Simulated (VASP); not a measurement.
# Si3Ge (P1) in VASP: relaxation of cell and atoms with PBE

Aim: the relaxation of cell and atoms of Si3Ge with PBE.

Everything below comes from runs of VASP 6.6.1. Logs are shortened: lines on timing, memory, paths and dates and some standing lists are left out, and cuts for length are marked.

### 1 The crystal as given

The typed cell holds 8 atoms: a = 7.911 Å, b = 3.989 Å, c = 5.424 Å, α = 91.18°, β = 87.90°, γ = 88.52°.

The cell was built by a generator and needn't be a form met in nature.

### 2 Relaxation of cell and atoms, PBE

INCAR reads:

```
PREC = Normal
ENCUT = 520
EDIFF = 1E-5
ISMEAR = 0
SIGMA = 0.15
LREAL = Auto
LASPH = True
NELM = 80
ALGO = Fast
ISIF = 3
LWAVE = False
LCHARG = False
GGA = PE
IBRION = 2
NSW = 110
EDIFFG = -0.03
ISYM = 0
KPAR = 2
```

KPOINTS reads:

```
Automatic mesh
0
Gamma
  3 6 4
```

POSCAR reads:

```
Si3Ge
1.0
    7.9092672100      0.1030504700      0.1434897600
    0.0515252300      3.9884023400     -0.0408778500
    0.1013994100     -0.0577740200      5.4223013000
Si Ge
6 2
Direct
    0.2476351600      0.5135888200      0.4847109700
    0.7479862200      0.5110986600      0.5002321500
    0.2530996900      0.0170187200      0.7490844900
    0.7564005800      0.0126263400      0.7428418300
    0.9940902400      0.4886412700      0.2438081600
    0.5052935100      0.4878028500      0.2684684100
    0.0011240400      0.9921792800      0.0008922600
    0.5097106200      0.0105677200      0.9931143000
```

Potentials or basis: VASP PAW PBE potentials, release 64 (Si, Ge_d).

Launch:

```console
$ cat potpaw_PBE.64/Si/POTCAR potpaw_PBE.64/Ge_d/POTCAR > POTCAR
$ mpirun -np 2 vasp_std > vasp.out
```

OUTCAR:

```text
PREC = Normal
   ENCUT = 520
   EDIFF = 1E-5
   ISMEAR = 0
   LREAL = Auto
   LASPH = True
   NELM = 80
   ISIF = 3
   GGA = PE
   IBRION = 2
   NSW = 110
   EDIFFG = -0.03
   ISYM = 0

 ion  position               nearest neighbor table
   1  0.248  0.514  0.485-   6 2.31   5 2.44   3 2.45   3 2.47
   2  0.748  0.511  0.500-   6 2.34   5 2.35   4 2.38   4 2.41
   3  0.253  0.017  0.749-   7 2.38   1 2.45   8 2.46   1 2.47
   4  0.756  0.013  0.743-   8 2.34   2 2.38   2 2.41   7 2.43
   5  0.994  0.489  0.244-   2 2.35   7 2.35   7 2.43   1 2.44
   6  0.505  0.488  0.268-   1 2.31   2 2.34   8 2.39   8 2.59
   7  0.001  0.992  0.001-   5 2.35   3 2.38   5 2.43   4 2.43
   8  0.510  0.011  0.993-   4 2.34   6 2.39   3 2.46   6 2.59

IMPORTANT INFORMATION: All symmetrisations will be switched off!
NOSYMM: (Re-)initialisation of all symmetry stuff for point group C_1.

----------------------------------------------------------------------------------------

                                     Primitive cell

  volume of cell :     170.9420

  direct lattice vectors                    reciprocal lattice vectors
     7.909267210  0.103050470  0.143489760     0.126498811 -0.001658635 -0.002383256
     0.051525230  3.988402340 -0.040877850    -0.003317270  0.250797840  0.002734258
     0.101399410 -0.057774020  5.422301300    -0.003372532  0.001934617  0.184507221

  length of vectors
     7.911239884  3.988944606  5.423557049     0.126532131  0.250834681  0.184548181

  position of ions in fractional coordinates (direct lattice)
     0.247635160  0.513588820  0.484710970
     0.747986220  0.511098660  0.500232150
     0.253099690  0.017018720  0.749084490
     0.756400580  0.012626340  0.742841830
     0.994090240  0.488641270  0.243808160
     0.505293510  0.487802850  0.268468410
     0.001124040  0.992179280  0.000892260
     0.509710620  0.010567720  0.993114300

  ion indices of the primitive-cell ions
   primitive index   ion index
                 1           1
                 2           2
                 3           3
                 4           4
                 5           5
                 6           6
                 7           7
                 8           8

----------------------------------------------------------------------------------------

 KPOINTS: Automatic mesh

Automatic generation of k-mesh.
 Grid dimensions read from file:
 generate k-points for:    3    6    4

 Generating k-lattice:

  Cartesian coordinates                     Fractional coordinates (reciprocal lattice)
     0.042166270 -0.000552878 -0.000794419     0.333333333 -0.000000000  0.000000000
    -0.000552878  0.041799640  0.000455710    -0.000000000  0.166666667  0.000000000
    -0.000843133  0.000483654  0.046126805     0.000000000 -0.000000000  0.250000000

  Length of vectors
     0.042177377  0.041805780  0.046137045

  Shift w.r.t. Gamma in fractional coordinates (k-lattice)
     0.000000000  0.000000000  0.000000000

 Subroutine IBZKPT returns following result:
 ===========================================

 Found     38 irreducible k-points:

 Following reciprocal coordinates:
            Coordinates               Weight
  0.000000  0.000000  0.000000      1.000000
  0.333333  0.000000  0.000000      2.000000
 -0.000000  0.166667 -0.000000      2.000000
  0.333333  0.166667  0.000000      2.000000
 -0.333333  0.166667  0.000000      2.000000
  0.000000  0.333333  0.000000      2.000000
[... 16 lines left out ...]
 -0.000000 -0.333333  0.250000      2.000000
  0.333333 -0.333333  0.250000      2.000000
 [... further k-points ...]
   k-points           NKPTS =     38   k-points in BZ     NKDIM =     38   number of bands    NBANDS=     31
   number of dos      NEDOS =    301   number of ions     NIONS =      8
   total plane-waves  NPLWV =  34560
   dimension x,y,z NGX =    48 NGY =   24 NGZ =   30
   dimension x,y,z NGXF=    96 NGYF=   48 NGZF=   60
   ions per type =               6   2
   NGX,Y,Z   is equivalent  to a cutoff of  10.09, 10.00,  9.20 a.u.
   NGXF,Y,Z  is equivalent  to a cutoff of  20.17, 20.00, 18.39 a.u.
 SYSTEM =  unknown system
   PREC   = normal    normal or accurate (medium, high low for compatibility)
   ISTART =      0    job   : 0-new  1-cont  2-samecut
   ICHARG =      2    charge: 1-file 2-atom 10-const
   ISPIN  =      1    spin polarized calculation?
   LNONCOLLINEAR =      F non collinear calculations
   LSORBIT =      F    spin-orbit coupling
   LASPH  =      T    aspherical Exc in radial PAW
   ENCUT  =  520.0 eV  38.22 Ry    6.18 a.u.  14.71  7.42 10.08*2*pi/ulx,y,z
   NELM   =     80;   NELMIN=  2; NELMDL= -5     # of ELM steps
   EDIFF  = 0.1E-04   stopping-criterion for ELM
   LREAL  =      T    real-space projection
   EDIFFG = -.3E-01   stopping-criterion for IOM
   NSW    =    110    number of steps for IOM
   IBRION =      2    ionic relax: 0-MD 1-quasi-New 2-CG
   NFREE  =      1    steps in history (QN), initial steepest desc. (CG)
   ISIF   =      3    stress and relaxation
   ISYM   =      0    0-nonsym 1-usesym 2-fastsym
   POTIM  = 0.5000    time-step for ionic-motion
   TEBEG  =    0.0;   TEEND  =   0.0 temperature during run
   PSTRESS=    0.0 pullay stress
   NELECT =      52.0000    total number of electrons
   NUPDOWN=      -1.0000    fix difference up-down
   EMIN   =  10.00;   EMAX   =-10.00  energy-range for DOS
   EFERMI =   0.00;   METHOD = LEGACY
   ISMEAR =     0;   SIGMA  =   0.15  broadening in eV -4-tet -1-fermi 0-gaus
   EFERMI_NEDOS =   21; number of points for ismear=-14 and -15
   IALGO  =     68    algorithm
   IMIX   =      4    mixing-type and parameters
     AMIX     =   0.40;   BMIX     =  1.00
     AMIX_MAG =   1.60;   BMIX_MAG =  1.00
  volume/ion in A,a.u.               =      21.37       144.20
  Fermi-wavevector in a.u.,A,eV,Ry     =   1.101014  2.080616 16.493430  1.212233
  Thomas-Fermi vector in A             =   2.237435
   LORBIT       =      0    0 simple, 1 ext, 2 COOP (PROOUT), +10 PAW based schemes
   GGA     = PE    functional components
   LHFCALC =     F    Hartree Fock is set to
   AEXX    =    0.0000 exact exchange contribution
   IVDW    =     0    specifies the selected vdW correction
   LEPSILON=     F    determine dielectric tensor
   LRPA    =     F    only Hartree local field effects (RPA)
 conjugate gradient relaxation of ions
 non-spin polarized calculation
 RMM-DIIS sequential band-by-band and
 Gauss-broadening in eV      SIGMA  =   0.15
  energy-cutoff  :      520.00
  volume of cell :      170.94
 maximum number of plane-waves:      4637
   NGX = 29   NGY = 15   NGZ = 21

--------------------------------------- Ionic step        1  -------------------------------------------

 number of electron      52.0000027 magnetization

 Free energy of the ion-electron system (eV)
  ---------------------------------------------------
  ext. energy  EPLUGINS =         0.00000000
  ---------------------------------------------------
  free energy    TOTEN  =       -41.07701909 eV

  energy without entropy =      -41.07398714  energy(sigma->0) =      -41.07550311

------------------------ aborting loop because EDIFF is reached ----------------------------------------

  FORCE on cell =-STRESS in cart. coord.  units (eV):
  Direction    XX          YY          ZZ          XY          YZ          ZX
  --------------------------------------------------------------------------------------
  -------------------------------------------------------------------------------------
  Total        0.1639768     -3.3609263      1.0871465     -1.4200108      2.5149169     -3.5762581
  in kB        1.5368955    -31.5007458     10.1894307    -13.3092474     23.5714056    -33.5189723
  external PRESSURE =      -6.5914732 kB  Pullay stress =       0.0000000 kB
[... 107 lines left out ...]
  FREE ENERGIE OF THE ION-ELECTRON SYSTEM (eV)
  ---------------------------------------------------
  free  energy   TOTEN  =       -41.3456643043 eV

  energy  without entropy=      -41.3442742491  energy(sigma->0) =      -41.34496928

[... ionic steps 4 to 22 ...]

--------------------------------------- Ionic step       23  -------------------------------------------

 number of electron      51.9999992 magnetization

------------------------ aborting loop because EDIFF is reached ----------------------------------------

  FORCE on cell =-STRESS in cart. coord.  units (eV):
  Direction    XX          YY          ZZ          XY          YZ          ZX
  --------------------------------------------------------------------------------------
  -------------------------------------------------------------------------------------
  Total        0.0052705      0.0374717      0.1061916     -0.0188415      0.0264571     -0.0465040
  in kB        0.0499351      0.3550257      1.0061122     -0.1785134      0.2506677     -0.4406023
  external PRESSURE =       0.4703577 kB  Pullay stress =       0.0000000 kB
[... 69 lines left out ...]
  energy  without entropy=      -41.4369071332  energy(sigma->0) =      -41.43724672

--------------------------------------- Ionic step       25  -------------------------------------------

 number of electron      51.9999992 magnetization

 Free energy of the ion-electron system (eV)
  ---------------------------------------------------
  ext. energy  EPLUGINS =         0.00000000
  ---------------------------------------------------
  free energy    TOTEN  =       -41.43777752 eV

  energy without entropy =      -41.43710048  energy(sigma->0) =      -41.43743900

 E-fermi :   5.5992     XC(G=0):  -9.4610

 val. band max:        5.3822384610   @ k =   0.0000   0.0000   0.0000
 cond. band min:       5.7742102348   @ k =  -0.0000   0.5000   0.0000
 fundamental gap:      0.3919717738
 Fermi energy:         5.5992393636

 k-point     1 :       0.0000    0.0000    0.0000
  band No.  band energies     occupation
      1     -18.8257      2.00000
      2     -18.8211      2.00000
      3     -18.8187      2.00000
      4     -18.8175      2.00000
      5     -18.8173      2.00000
      6     -18.8168      2.00000
[... 805 lines left out ...]
     30       8.2974      0.00000
     31       8.4360      0.00000

 [... further k-points ...]

------------------------ aborting loop because EDIFF is reached ----------------------------------------

  FORCE on cell =-STRESS in cart. coord.  units (eV):
  Direction    XX          YY          ZZ          XY          YZ          ZX
  --------------------------------------------------------------------------------------
  -------------------------------------------------------------------------------------
  Total        0.0304064      0.0127785      0.0389797     -0.0056913      0.0125959     -0.0210174
  in kB        0.2880612      0.1210601      0.3692822     -0.0539176      0.1193296     -0.1991125
  external PRESSURE =       0.2594678 kB  Pullay stress =       0.0000000 kB
[... 23 lines left out ...]
  FREE ENERGIE OF THE ION-ELECTRON SYSTEM (eV)
  ---------------------------------------------------
  free  energy   TOTEN  =       -41.4377775155 eV

  energy  without entropy=      -41.4371004800  energy(sigma->0) =      -41.43743900

 reached required accuracy - stopping structural energy minimisation
```

It took 11 min on 2 MPI ranks of Intel Xeon Platinum 8375C at 2.90GHz (Ice Lake), shared host; peak memory 0.25 GiB.

What came out:

```yaml
Free_energy: -41.4378 eV
Relaxed_volume: 21.14 Å³/atom
Relaxed_cell: a = 7.828 Å, b = 3.914 Å, c = 5.520 Å, α = 90.00°, β = 89.99°, γ = 90.02°
Space_group_after_relaxing_to_0.05_Å: P-4m2 (No. 115)
Energy_gained_by_relaxing: 45.1 meV/atom
Ionic_steps: 25
Pressure_after_relaxing: 0.0 GPa
Largest_force_after_relaxing: 0.016 eV/Å
Band_gap_on_the_k_mesh: 0.39 eV
```

Forces on the atoms (eV/Å):
```
Si  -0.003  0.001 -0.003
Si   0.006  0.000  0.002
Si  -0.005  0.000 -0.002
Si  -0.004 -0.005  0.007
Si   0.002  0.010 -0.013
Si   0.002 -0.004  0.008
Ge   0.005  0.000  0.003
Ge  -0.003 -0.003 -0.001
```

Step by step:
```tsv
step	energy change (eV)	largest force (eV/Å)	pressure (GPa)	volume (Å³)
1	0.0000	1.3959	-0.66	170.94
2	-0.2512	0.7974	0.34	168.61
3	-0.2686	0.6492	0.02	169.11
4	-0.3346	0.2451	0.21	168.79
5	-0.3354	0.2682	0.20	168.76
6	-0.3480	0.1725	0.17	169.35
7	-0.3491	0.1645	-0.25	169.65
8	-0.3535	0.1166	-0.22	169.10
9	-0.3534	0.1277	0.03	169.04
10	-0.3534	0.1206	-0.07	169.08
11	-0.3559	0.0776	0.16	168.63
12	-0.3560	0.0857	0.36	168.47
13	-0.3578	0.0911	-0.06	169.06
14	-0.3579	0.0948	0.00	169.13
15	-0.3580	0.0977	-0.13	169.27
16	-0.3595	0.0494	-0.05	169.27
17	-0.3599	0.0435	-0.06	169.27
18	-0.3598	0.0775	-0.06	169.27
19	-0.3600	0.0598	-0.04	169.27
20	-0.3600	0.0668	-0.06	169.27
21	-0.3600	0.0624	-0.06	169.27
22	-0.3606	0.0461	0.05	169.09
23	-0.3606	0.0329	0.05	169.10
24	-0.3606	0.0402	0.01	169.10
25	-0.3608	0.0164	0.03	169.12
```

Final structure:
```cif
data_structure
_symmetry_space_group_name_H-M 'P 1'
_symmetry_Int_Tables_number 1
_cell_length_a 7.8280
_cell_length_b 3.9140
_cell_length_c 5.5198
_cell_angle_alpha 90.002
_cell_angle_beta 89.989
_cell_angle_gamma 90.021
_cell_volume 169.12
loop_
_atom_site_label
_atom_site_type_symbol
_atom_site_fract_x
_atom_site_fract_y
_atom_site_fract_z
_atom_site_occupancy
Si1 Si 0.25214 0.50525 0.49807 1
Si2 Si 0.75183 0.50470 0.49757 1
Si3 Si 0.25185 0.00511 0.74228 1
Si4 Si 0.75196 0.00461 0.74182 1
Si5 Si 0.00203 0.50296 0.25420 1
Si6 Si 0.50181 0.50395 0.25339 1
Ge1 Ge 0.00175 0.00297 0.99823 1
Ge2 Ge 0.50197 0.00397 0.99760 1
```

Caveat: an odd mesh through Γ misses points on the zone boundary, where band edges often lie.

A closer look at the VASP input:

The output of the VASP run above holds a warning:

```
You have a (more or less) 'small supercell' and for smaller cells
it is recommended to use the reciprocal-space projection scheme!
The real-space optimization is not efficient for small cells and it
is also less accurate ...
Therefore, set LREAL=.FALSE. in the INCAR file.
```

LREAL = Auto evaluates the projectors on a real-space grid. That approximation is meant to save time in large cells, and LREAL = .FALSE. avoids its error.

So the calculation was run again with this line in the INCAR, and nothing else changed:

```
LREAL = .FALSE.
```

The warning no longer appears.

|  | first run | second run |
| --- | --- | --- |
| energy per atom, σ → 0 (eV) | -5.1797 | -5.1793 |
| relaxed volume per atom (Å³) | 21.14 | 21.17 |
| relaxed length of the first cell vector (Å) | 7.828 | 7.835 |
| relaxed length of the second cell vector (Å) | 3.914 | 3.917 |
| relaxed length of the third cell vector (Å) | 5.520 | 5.518 |
| gap on the k mesh (eV) | 0.39 | 0.40 |

Here the values hardly move, which could only be known by checking.

Both runs used VASP 6.6.1, the later one in a build with local bug fixes. The second took 7.2 min on one core of an Intel Xeon 6975P-C, on a shared host.
